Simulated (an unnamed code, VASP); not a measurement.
# HfS2 in two plane-wave programs, part 2 of 3

One calculation is typed for both programs; each brings its own data sets. How far apart do they land? The cell is taken from a series of runs on this material, whose earlier steps may have relaxed, scaled, displaced or heated it; both programs get it as it stands.

VASP 6.6.1 and the unnamed code.

So far: The structure; the unnamed code: zone-centre phonons, PBE, pair 1.

**3. VASP: zone-centre phonons, PBE, pair 1**

Level of this step: PBE; plane waves and PAW (Hf_pv, S) (VASP).

The same cell, functional and mesh now go to VASP, with its own data sets.

Lines of VASP's logs that name or quote its potential files are left out.

INCAR

```
SYSTEM = HfS2
PREC = Accurate
ENCUT = 500
EDIFF = 1E-08
NELM = 120
ISMEAR = 0
SIGMA = 0.01
LREAL = .FALSE.
ALGO = Normal
GGA = PE
NBANDS = 17
LASPH = .TRUE.
LORBIT = 11
LWAVE = .FALSE.
LCHARG = .FALSE.
ISIF = 2
LDIPOL = .TRUE.
IDIPOL = 3
DIPOL = 0.5 0.5 0.339
LVHAR = .TRUE.
IBRION = 8
GGA_COMPAT = .FALSE.
EFERMI = MIDGAP
NELMDL = -8
KPAR = 2
```

POSCAR

```
HfS2
1.0
    3.6519282786      0.0000000000      0.0000000000
   -1.8259641393      3.0994094089      0.0000000000
    0.0000000000      0.0000000000     29.5040000000
Hf S
1 2
Direct
    0.0000000000      0.0000000000      0.3389370933
    0.3348953733      0.6697907466      0.3885168523
    0.6651046267      0.3302092534      0.2893573343
```

KPOINTS

```
Automatic mesh
0
Gamma
9 9 1
0 0 0
```

The projector-augmented-wave data sets are Hf_pv and S (PBE family, release 64).

Launch:

```console
mpirun -np 2 vasp_std
```

Numbers of over 12 decimals in the logs are rounded to 6 here.

Output:

```text
[banner, memory and clock lines left out]
running    2 mpi-ranks, on    1 nodes
 distrk:  each k-point on    1 cores,    2 groups
 distr:  one band on    1 cores,    1 groups

 POSCAR found type information on POSCAR HfS
 POSCAR found :  2 types and       3 ions
 LDA part: xc-table for (Slater+PW92), standard interpolation
 POSCAR, INCAR and KPOINTS ok, starting setup
 FFT: planning ... GRIDC
 FFT: planning ... GRID_SOFT
 FFT: planning ... GRID
 WAVECAR not read
 entering main loop
       N       E                     dE             d eps       ncg     rms          rms(c)
DAV:   1     0.112890554902E+03    0.11289E+03   -0.89760E+03  1050   0.884E+02
DAV:   2    -0.915035192188E+01   -0.12204E+03   -0.11954E+03  1167   0.168E+02
DAV:   3    -0.245174623476E+02   -0.15367E+02   -0.15322E+02  1165   0.589E+01
DAV:   4    -0.247534275026E+02   -0.23597E+00   -0.23545E+00  1252   0.925E+00
DAV:   5    -0.247599172215E+02   -0.64897E-02   -0.64853E-02  1219   0.144E+00
DAV:   6    -0.247601940704E+02   -0.27685E-03   -0.27674E-03  1275   0.298E-01
DAV:   7    -0.247602088266E+02   -0.14756E-04   -0.14751E-04  1260   0.658E-02
DAV:   8    -0.247602096077E+02   -0.78115E-06   -0.78097E-06  1276   0.146E-02    0.492E+01
DAV:   9    -0.230243806072E+02    0.17358E+01   -0.50387E+00   994   0.106E+01    0.368E+01
DAV:  10    -0.230596442227E+02   -0.35264E-01   -0.25093E+00  1151   0.898E+00    0.900E+00
DAV:  11    -0.229150912214E+02    0.14455E+00   -0.60883E-01  1044   0.440E+00    0.264E+00
DAV:  12    -0.229133388731E+02    0.17523E-02   -0.51019E-02  1240   0.133E+00    0.639E-01
DAV:  13    -0.229130412556E+02    0.29762E-03   -0.46009E-03  1106   0.359E-01    0.328E-01
DAV:  14    -0.229127280649E+02    0.31319E-03   -0.51865E-04  1265   0.125E-01    0.179E-01
[...]
DAV:  23    -0.229132574715E+02   -0.37147E-05   -0.51405E-08  1065   0.700E-04    0.255E-04
DAV:  24    -0.229132634453E+02   -0.59738E-05   -0.21078E-07  1059   0.101E-03    0.977E-04
DAV:  25    -0.229132645094E+02   -0.10641E-05   -0.15702E-08  1074   0.295E-04    0.905E-04
DAV:  26    -0.229132652235E+02   -0.71410E-06   -0.49394E-09   996   0.199E-04    0.490E-04
DAV:  27    -0.229132655119E+02   -0.28843E-06   -0.14792E-09   987   0.137E-04    0.649E-05
DAV:  28    -0.229132655577E+02   -0.45781E-07    0.16084E-10   955   0.531E-05    0.131E-04
DAV:  29    -0.229132656030E+02   -0.45321E-07    0.60437E-11   835   0.459E-05    0.677E-05
DAV:  30    -0.229132656062E+02   -0.31373E-08    0.25633E-10   850   0.168E-05
   1 F= -.22913266E+02 E0= -.22913266E+02  d E =0.000000E+00
 Linear response reoptimize wavefunctions to high precision
DAV:   1    -0.229132656095E+02   -0.33222E-08    0.23669E-10   851   0.156E-05
DAV:   2    -0.229132656095E+02   -0.24556E-10    0.24507E-10   750   0.451E-06
 Linear response DOF=           6
 Linear response progress:
  Degree of freedom:   1/  6
       N       E                     dE             d eps       ncg     rms          rms(c)
RMM:   1    -0.222211955121E+00   -0.22221E+00    0.36798E+00   962   0.119E+01
RMM:   2    -0.224426695468E+00   -0.22147E-02   -0.37339E-02  1328   0.127E+00    0.497E-01
RMM:   3    -0.223855324378E+00    0.57137E-03   -0.16554E-03  1723   0.207E-01    0.212E-01
RMM:   4    -0.223421116861E+00    0.43421E-03   -0.16528E-04  1793   0.769E-02    0.134E-01
RMM:   5    -0.222987281849E+00    0.43384E-03   -0.49912E-05  1686   0.497E-02    0.940E-03
RMM:   6    -0.222966069535E+00    0.21212E-04   -0.37212E-06  1823   0.114E-02    0.618E-03
RMM:   7    -0.222971663111E+00   -0.55936E-05   -0.85380E-07  1793   0.519E-03    0.503E-03
RMM:   8    -0.222965694376E+00    0.59687E-05   -0.48287E-07  1813   0.204E-03    0.194E-03
RMM:   9    -0.222964860633E+00    0.83374E-06    0.15032E-06  1892   0.802E-04    0.812E-05
RMM:  10    -0.222964787123E+00    0.73510E-07    0.39736E-07  2028   0.265E-04    0.567E-05
RMM:  11    -0.222964865846E+00   -0.78723E-07    0.31439E-07  1966   0.122E-04    0.398E-05
RMM:  12    -0.222964848591E+00    0.17255E-07    0.14346E-07  1983   0.636E-05    0.107E-05
RMM:  13    -0.222964830614E+00    0.17977E-07    0.85644E-08  1886   0.382E-05    0.128E-05
RMM:  14    -0.222964817532E+00    0.13082E-07    0.35830E-08  2000   0.238E-05    0.153E-06
[...]
RMM:   3    -0.223099065632E+00    0.59750E-03   -0.16062E-03  1683   0.209E-01    0.210E-01
RMM:   4    -0.222658570242E+00    0.44050E-03   -0.17142E-04  1828   0.786E-02    0.134E-01
RMM:   5    -0.222226302673E+00    0.43227E-03   -0.50227E-05  1709   0.497E-02    0.884E-03
RMM:   6    -0.222205913072E+00    0.20390E-04   -0.37274E-06  1830   0.120E-02    0.614E-03
RMM:   7    -0.222209435774E+00   -0.35227E-05   -0.56643E-07  1869   0.501E-03    0.514E-03
RMM:   8    -0.222204000030E+00    0.54357E-05    0.13011E-06  1865   0.187E-03    0.165E-03
RMM:   9    -0.222202514368E+00    0.14857E-05    0.38259E-06  1976   0.793E-04    0.257E-04
RMM:  10    -0.222202540029E+00   -0.25661E-07    0.18523E-06  2057   0.284E-04    0.628E-05
RMM:  11    -0.222202644861E+00   -0.10483E-06    0.11086E-06  2014   0.139E-04    0.310E-05
RMM:  12    -0.222202551840E+00    0.93021E-07    0.68853E-07  2017   0.833E-05    0.202E-05
RMM:  13    -0.222202526234E+00    0.25606E-07    0.39085E-07  1999   0.525E-05    0.133E-05
[...]
RMM:  17    -0.269204746847E+00    0.24657E-05    0.10989E-07  1811   0.173E-04    0.113E-04
RMM:  18    -0.269204140356E+00    0.60649E-06   -0.88370E-10  1898   0.682E-05    0.872E-05
RMM:  19    -0.269203389252E+00    0.75110E-06   -0.48328E-08  1736   0.719E-05    0.166E-05
RMM:  20    -0.269203350655E+00    0.38596E-07   -0.52109E-08  1802   0.325E-05    0.870E-06
RMM:  21    -0.269203359045E+00   -0.83900E-08   -0.33435E-08  1785   0.200E-05    0.556E-06
 first order change of Fermi-energy   0.12472E+00
 force on displaced ion       1 direction 3 :   0.000  -0.501 -19.909
 Linear response progress:
  Degree of freedom:   4/  6
       N       E                     dE             d eps       ncg     rms          rms(c)
RMM:   1    -0.102821632306E+00   -0.10282E+00    0.21685E-02  3472   0.192E+00
RMM:   2    -0.103110789183E+00   -0.28916E-03   -0.30796E-03  2383   0.337E-01    0.459E-01
RMM:   3    -0.103500386276E+00   -0.38960E-03   -0.45464E-04  2435   0.109E-01    0.274E-01
[... 3 lines left out ...]
RMM:   7    -0.104071325915E+00   -0.41775E-04   -0.12394E-06  2361   0.518E-03    0.258E-03
RMM:   8    -0.104063663729E+00    0.76622E-05   -0.48184E-08  2532   0.127E-03    0.182E-03
RMM:   9    -0.104062498204E+00    0.11655E-05    0.42844E-08  2599   0.363E-04    0.141E-03
RMM:  10    -0.104057599565E+00    0.48986E-05   -0.39866E-08  2272   0.857E-04    0.776E-04
RMM:  11    -0.104057022620E+00    0.57695E-06   -0.16657E-07  2570   0.216E-04    0.214E-04
RMM:  12    -0.104057172536E+00   -0.14992E-06   -0.54684E-08  2650   0.509E-05    0.151E-04
RMM:  13    -0.104057468500E+00   -0.29596E-06   -0.12279E-09  2395   0.414E-05    0.245E-05
RMM:  14    -0.104057575003E+00   -0.10650E-06    0.70840E-08  2549   0.244E-05    0.146E-05
RMM:  15    -0.104057530001E+00    0.45003E-07    0.73109E-08  2567   0.106E-05    0.288E-06
RMM:  16    -0.104057537067E+00   -0.70664E-08    0.78473E-09  2320   0.602E-06    0.407E-07
 first order change of Fermi-energy  -0.38962E-03
 force on displaced ion       2 direction 1 :  -4.468   0.007  -0.002
 Linear response progress:
  Degree of freedom:   5/  6
       N       E                     dE             d eps       ncg     rms          rms(c)
RMM:   1    -0.102362376599E+00   -0.10236E+00    0.20634E-02  2102   0.192E+00
RMM:   2    -0.102638068084E+00   -0.27569E-03   -0.32639E-03  1452   0.345E-01    0.460E-01
RMM:   3    -0.103027067465E+00   -0.38900E-03   -0.43434E-04  1488   0.108E-01    0.275E-01
[... 11 lines left out ...]
RMM:  15    -0.103586943053E+00    0.11783E-07    0.16202E-07  1558   0.248E-05    0.259E-05
RMM:  16    -0.103586851859E+00    0.91194E-07    0.22726E-08  1509   0.255E-05    0.740E-06
RMM:  17    -0.103586850101E+00    0.17584E-08    0.49698E-09  1580   0.217E-05    0.510E-06
 first order change of Fermi-energy  -0.10043E+00
 force on displaced ion       2 direction 2 :  -0.000  -4.599  -0.246
 Linear response progress:
  Degree of freedom:   6/  6
       N       E                     dE             d eps       ncg     rms          rms(c)
RMM:   1    -0.170783004488E+00   -0.17078E+00   -0.14927E-01  2196   0.215E+00
RMM:   2    -0.136620921561E+00    0.34162E-01   -0.11766E-02  1501   0.589E-01    0.635E-01
RMM:   3    -0.135032405917E+00    0.15885E-02   -0.41767E-03  1401   0.246E-01    0.306E-01
RMM:   4    -0.135219966250E+00   -0.18756E-03   -0.36550E-04  1436   0.941E-02    0.116E-01
RMM:   5    -0.135399829266E+00   -0.17986E-03   -0.53743E-05  1624   0.293E-02    0.393E-02
RMM:   6    -0.135511960847E+00   -0.11213E-03   -0.93784E-06  1450   0.136E-02    0.102E-02
RMM:   7    -0.135547048431E+00   -0.35088E-04   -0.14489E-06  1553   0.465E-03    0.461E-03
RMM:   8    -0.135617548139E+00   -0.70500E-04   -0.25103E-06  1456   0.519E-03    0.331E-03
RMM:   9    -0.135616542633E+00    0.10055E-05   -0.14848E-07  1513   0.141E-03    0.974E-04
RMM:  10    -0.135649649481E+00   -0.33107E-04   -0.14645E-06  1520   0.315E-03    0.515E-04
RMM:  11    -0.135657295878E+00   -0.76464E-05    0.28378E-07  1557   0.866E-04    0.686E-04
RMM:  12    -0.135662201872E+00   -0.49060E-05    0.40590E-07  1607   0.101E-03    0.231E-04
RMM:  13    -0.135662482851E+00   -0.28098E-06   -0.31200E-08  1610   0.575E-04    0.176E-04
RMM:  14    -0.135661899490E+00    0.58336E-06   -0.44642E-07  1663   0.594E-04    0.103E-04
[...]
RMM:  19    -0.135658649097E+00    0.40471E-07   -0.46499E-08  1499   0.253E-05    0.382E-06
RMM:  20    -0.135658696249E+00   -0.47152E-07   -0.28526E-08  1446   0.161E-05    0.989E-07
RMM:  21    -0.135658737632E+00   -0.41383E-07   -0.25665E-08  1435   0.113E-05    0.122E-06
RMM:  22    -0.135658791997E+00   -0.54365E-07   -0.29533E-08  1376   0.100E-05    0.977E-07
RMM:  23    -0.135658879364E+00   -0.87366E-07   -0.31507E-08  1409   0.104E-05    0.171E-06
RMM:  24    -0.135658895476E+00   -0.16113E-07   -0.28586E-08  1135   0.809E-06    0.979E-07
RMM:  25    -0.135658906013E+00   -0.10537E-07   -0.23693E-08  1148   0.810E-06    0.240E-07
RMM:  26    -0.135658907737E+00   -0.17238E-08   -0.23426E-08  1022   0.789E-06    0.620E-08
 first order change of Fermi-energy  -0.25422E+00
 force on displaced ion       2 direction 3 :  -0.000  -0.245  -9.855
 Linear response finished
```

From OUTCAR (step 3):

```text
ion  position               nearest neighbor table
   1  0.000  0.000  0.339-   3 2.54   2 2.54   3 2.55   3 2.55   2 2.55   2 2.55
   2  0.335  0.670  0.389-   1 2.54   1 2.55   1 2.55
   3  0.665  0.330  0.289-   1 2.54   1 2.55   1 2.55

  LATTYP: Found a base centered orthorhombic cell.
 ALAT       =     3.6519282786
 B/A-ratio  =     1.6974097915
 C/A-ratio  =     8.0790195615

 Subroutine GETGRP returns: Found  4 space group operations
 (whereof  2 operations were pure point group operations)

The static configuration has the point symmetry C_1h.
 The point group associated with its full space group is C_2h.

 Found     25 irreducible k-points:

   k-points           NKPTS =     25   k-points in BZ     NKDIM =     25   number of bands    NBANDS=     17

   dimension x,y,z NGX =    28 NGY =   28 NGZ =  216
   dimension x,y,z NGXF=    56 NGYF=   56 NGZF=  432

   ENCUT  =  500.0 eV  36.75 Ry    6.06 a.u.   6.66  6.56 53.79*2*pi/ulx,y,z

   NELECT =      22.0000    total number of electrons

 k-points in reciprocal lattice and weights: Automatic mesh
   0.00000000  0.00000000  0.00000000       0.012
   0.11111111  0.00000000  0.00000000       0.049
   0.22222222 -0.00000000  0.00000000       0.049
   0.33333333  0.00000000  0.00000000       0.049
   0.44444444 -0.00000000  0.00000000       0.049
   0.00000000  0.11111111  0.00000000       0.025
   0.11111111  0.11111111  0.00000000       0.049
   0.22222222  0.11111111  0.00000000       0.049
   0.33333333  0.11111111  0.00000000       0.049
[...]
0.00000000  0.44444444  0.00000000       0.025
   0.11111111  0.44444444  0.00000000       0.025

 dipolmoment           0.000000      0.000000      0.000000 electrons x Angstroem

 average (electrostatic) potential at core
       1 -46.8916       2 -94.8036       3 -94.8036

  Total       -0.0355893      0.9151938     -0.2188631      0.0000000     -0.0042356      0.0000000
  in kB       -0.1707448      4.3907788     -1.0500283      0.0000000     -0.0203211      0.0000000
  external PRESSURE =       1.0566685 kB  Pullay stress =       0.0000000 kB

  energy-cutoff  :      500.00
  volume of cell :      333.95
      direct lattice vectors                 reciprocal lattice vectors
     3.651928279  0.000000000  0.000000000     0.273827941  0.161321056  0.000000000
    -1.825964139  3.099409409  0.000000000     0.000000000  0.322642113  0.000000000
     0.000000000  0.000000000 29.504000000     0.000000000  0.000000000  0.033893709

 POSITION                                       TOTAL-FORCE (eV/Angst)
 -----------------------------------------------------------------------------------
      0.00000      0.00000     10.00000         0.000000      0.000000     -0.000000
      0.00000      2.07596     11.46280        -0.000000     -0.001547     -0.067413
      1.82596      1.02345      8.53720         0.000000      0.001547      0.067413
 -----------------------------------------------------------------------------------
    total drift:                                0.000000      0.000000      0.000022

 Eigenvectors and eigenvalues of the dynamical matrix
 ----------------------------------------------------

   1 f  =    9.594151 THz    60.281829 2PiTHz  320.026434 cm-1    39.678203 meV
             X         Y         Z           dx          dy          dz
      0.000000  0.000000 10.000000    -0.000000    0.000000    0.000000
      0.000000  2.075956 11.462801    -0.000000   -0.031180   -0.706419
      1.825964  1.023454  8.537199     0.000000    0.031180    0.706419

   2 f  =    9.271391 THz    58.253870 2PiTHz  309.260325 cm-1    38.343376 meV
             X         Y         Z           dx          dy          dz
      0.000000  0.000000 10.000000    -0.000000    0.021487    0.565208
      0.000000  2.075956 11.462801    -0.000000   -0.025908   -0.582553
      1.825964  1.023454  8.537199     0.000000   -0.025908   -0.582553

   3 f  =    7.514000 THz    47.211857 2PiTHz  250.640073 cm-1    31.075395 meV
             X         Y         Z           dx          dy          dz
      0.000000  0.000000 10.000000     0.000000   -0.000000    0.000000
      0.000000  2.075956 11.462801     0.000000    0.706419   -0.031180
      1.825964  1.023454  8.537199    -0.000000   -0.706419    0.031180

   4 f  =    7.444866 THz    46.777475 2PiTHz  248.334014 cm-1    30.789480 meV
             X         Y         Z           dx          dy          dz
      0.000000  0.000000 10.000000    -0.000000   -0.000000   -0.000000
      0.000000  2.075956 11.462801     0.707107   -0.000000    0.000000
      1.825964  1.023454  8.537199    -0.707107    0.000000   -0.000000

   5 f  =    4.278624 THz    26.883386 2PiTHz  142.719527 cm-1    17.694958 meV
             X         Y         Z           dx          dy          dz
      0.000000  0.000000 10.000000     0.000000    0.512496   -0.035673
      0.000000  2.075956 11.462801    -0.000000   -0.606360    0.019113
      1.825964  1.023454  8.537199    -0.000000   -0.606360    0.019113

   6 f  =    4.149143 THz    26.069835 2PiTHz  138.400518 cm-1    17.159470 meV
             X         Y         Z           dx          dy          dz
      0.000000  0.000000 10.000000    -0.513453   -0.000000    0.000000
      0.000000  2.075956 11.462801     0.606781   -0.000000   -0.000000
      1.825964  1.023454  8.537199     0.606781   -0.000000    0.000000

   7 f/i=    0.003272 THz     0.020557 2PiTHz    0.109132 cm-1     0.013531 meV
             X         Y         Z           dx          dy          dz
      0.000000  0.000000 10.000000     0.858118   -0.000000   -0.000000
      0.000000  2.075956 11.462801     0.363066   -0.000000   -0.000000
      1.825964  1.023454  8.537199     0.363066   -0.000000   -0.000000

   8 f/i=    0.006004 THz     0.037722 2PiTHz    0.200261 cm-1     0.024829 meV
             X         Y         Z           dx          dy          dz
      0.000000  0.000000 10.000000    -0.000000   -0.858417   -0.004567
      0.000000  2.075956 11.462801    -0.000000   -0.362693   -0.001917
      1.825964  1.023454  8.537199    -0.000000   -0.362693   -0.001917

   9 f/i=    0.573222 THz     3.601662 2PiTHz   19.120639 cm-1     2.370656 meV
             X         Y         Z           dx          dy          dz
      0.000000  0.000000 10.000000     0.000000   -0.002690   -0.824164
      0.000000  2.075956 11.462801     0.000000    0.010488   -0.400329
      1.825964  1.023454  8.537199     0.000000    0.010488   -0.400329

 ELASTIC MODULI CONTR FROM IONIC RELAXATION (kBar)
 Direction    XX          YY          ZZ          XY          YZ          ZX
 --------------------------------------------------------------------------------
 XX         -88.5921    -57.7540   -135.1164     -0.0000     47.0324      0.0000
 YY         -57.7540    -93.2036   -136.3224     -0.0000    -56.8274      0.0000
 ZZ        -135.1164   -136.3224   -247.9602     -0.0000     -4.2375      0.0000
 XY          -0.0000     -0.0000     -0.0000    -15.1142      0.0000     45.4288
 YZ          47.0324    -56.8274     -4.2375      0.0000   -162.7504     -0.0000
 ZX           0.0000      0.0000      0.0000     45.4288     -0.0000   -136.5459
 --------------------------------------------------------------------------------

 vacuum level on the upper side and lower side of the slab         1.911         1.911
```

The gap is read on the k-mesh alone, so it is an upper bound where the band edges lie off the mesh. Energies printed during the response cycles are not total energies of the cell. Harder data sets than Hf_pv exist (the GW ones), and pressures, volumes and forces can shift noticeably with them.

**4. Comparison**

Known differences besides the potentials themselves: fixed occupations in the unnamed code, narrow Gaussian smearing in VASP; the unnamed code cuts the interaction across the vacuum, VASP repeats the sheet with a dipole correction (LDIPOL); the data sets hold 38 valence electrons in the unnamed code (on its PAW soft_1 files) and 22 in VASP; the cutoff is 420 eV in the unnamed code and 500 eV in VASP. Total energies have different zeros and are not compared.

Both answers:

```
                              quantity  unnamed  VASP  difference
frequency 1 of the sorted lists (cm⁻¹)     0.0  -19.1       +19.1
```

That frequency is where the two lists differ most. Here are all the zone-centre modes by rising frequency (cm⁻¹; imaginary ones negative). Three are rigid translations and should lie at zero:

| program | modes |
| --- | --- |
| unnamed code | 0.0, 0.0, 0.0, 141.0, 144.9, 249.2, 251.7, 319.8, 320.1 |
| VASP | -19.1, -0.2, -0.1, 138.4, 142.7, 248.3, 250.6, 309.3, 320.0 |

Not compared: the zone-centre modes one by one (VASP has an acoustic mode far from zero). Where the cell holds vacuum, a pressure given here is an average over it and none of the material.

**Correction: the dipole correction in a response run**

The input of VASP's phonon run in step 3 combines linear response (IBRION = 8) with the dipole correction (LDIPOL). VASP doesn't warn of that, but in this version the combination can spoil the modes that move atoms along the normal. The modes show it: a free slab can be moved in any direction at no cost, so three of them must be zero, yet only two lie within 10 cm⁻¹ of zero.

The rerun leaves the dipole correction out. Changes to INCAR:

```diff
-LDIPOL = .TRUE.
-IDIPOL = 3
-DIPOL = 0.5 0.5 0.339
-LVHAR = .TRUE.
-KPAR = 2
+KPAR = 8
```

KPAR shares the k points among the ranks. The runs side by side:

| run | LDIPOL |
| --- | --- |
| first run | on |
| rerun | off |
| finite displacements | on |

The modes in cm⁻¹, with imaginary ones negative and each column sorted, so that a row need not be the same vibration throughout:

| no. | first run | rerun | finite displacements | unnamed code, unchanged |
| --- | --- | --- | --- | --- |
| 1 | -19.1 | -0.2 | -0.1 | 0.0 |
| 2 | -0.2 | -0.1 | 0.0 | 0.0 |
| 3 | -0.1 | 0.0 | 0.0 | 0.0 |
| 4 | 138.4 | 138.4 | 138.5 | 141.0 |
| 5 | 142.7 | 142.8 | 142.6 | 144.9 |
| 6 | 248.3 | 248.3 | 248.2 | 249.2 |
| 7 | 250.6 | 250.6 | 250.7 | 251.7 |
| 8 | 309.3 | 319.6 | 319.7 | 319.8 |
| 9 | 320.0 | 319.8 | 320.5 | 320.1 |

Finite displacements (IBRION = 6) are an independent check, and do work with the dipole correction. Row by row, the rerun and that check differ by at most 0.7 cm⁻¹. The first run was on 2 MPI ranks of Intel Xeon Platinum 8375C at 2.90GHz (Ice Lake), shared host. The new runs used another build of VASP 6.6.1, on 8 MPI ranks of AMD EPYC (Zen 3) in a virtual machine, shared host.

Row by row, the first run and the rerun differ most at no. 1 (-19.1 against -0.2 cm⁻¹) and no. 8 (309.3 against 319.6 cm⁻¹). Row by row, the rerun and the unnamed code differ by at most 2.6 cm⁻¹. The new values replace the first ones. The other numbers above are still those of the first settings.

[end of part 2 of 3]

[Lines on the potential files, build, host, timing and source positions are cut from VASP's logs without a mark.]

[Logs are printed without paths, hosts, clocks, repeated set-up lines and the standing remarks that a program may print on its own settings, such as how far it seeks lower states.]

[Hosts, paths, dates, database ids (printed as entryN), source tags and the programs' standing remarks are cut or masked in the printed files.]

[VASP runs that did not converge can be left out without a line of their own.]
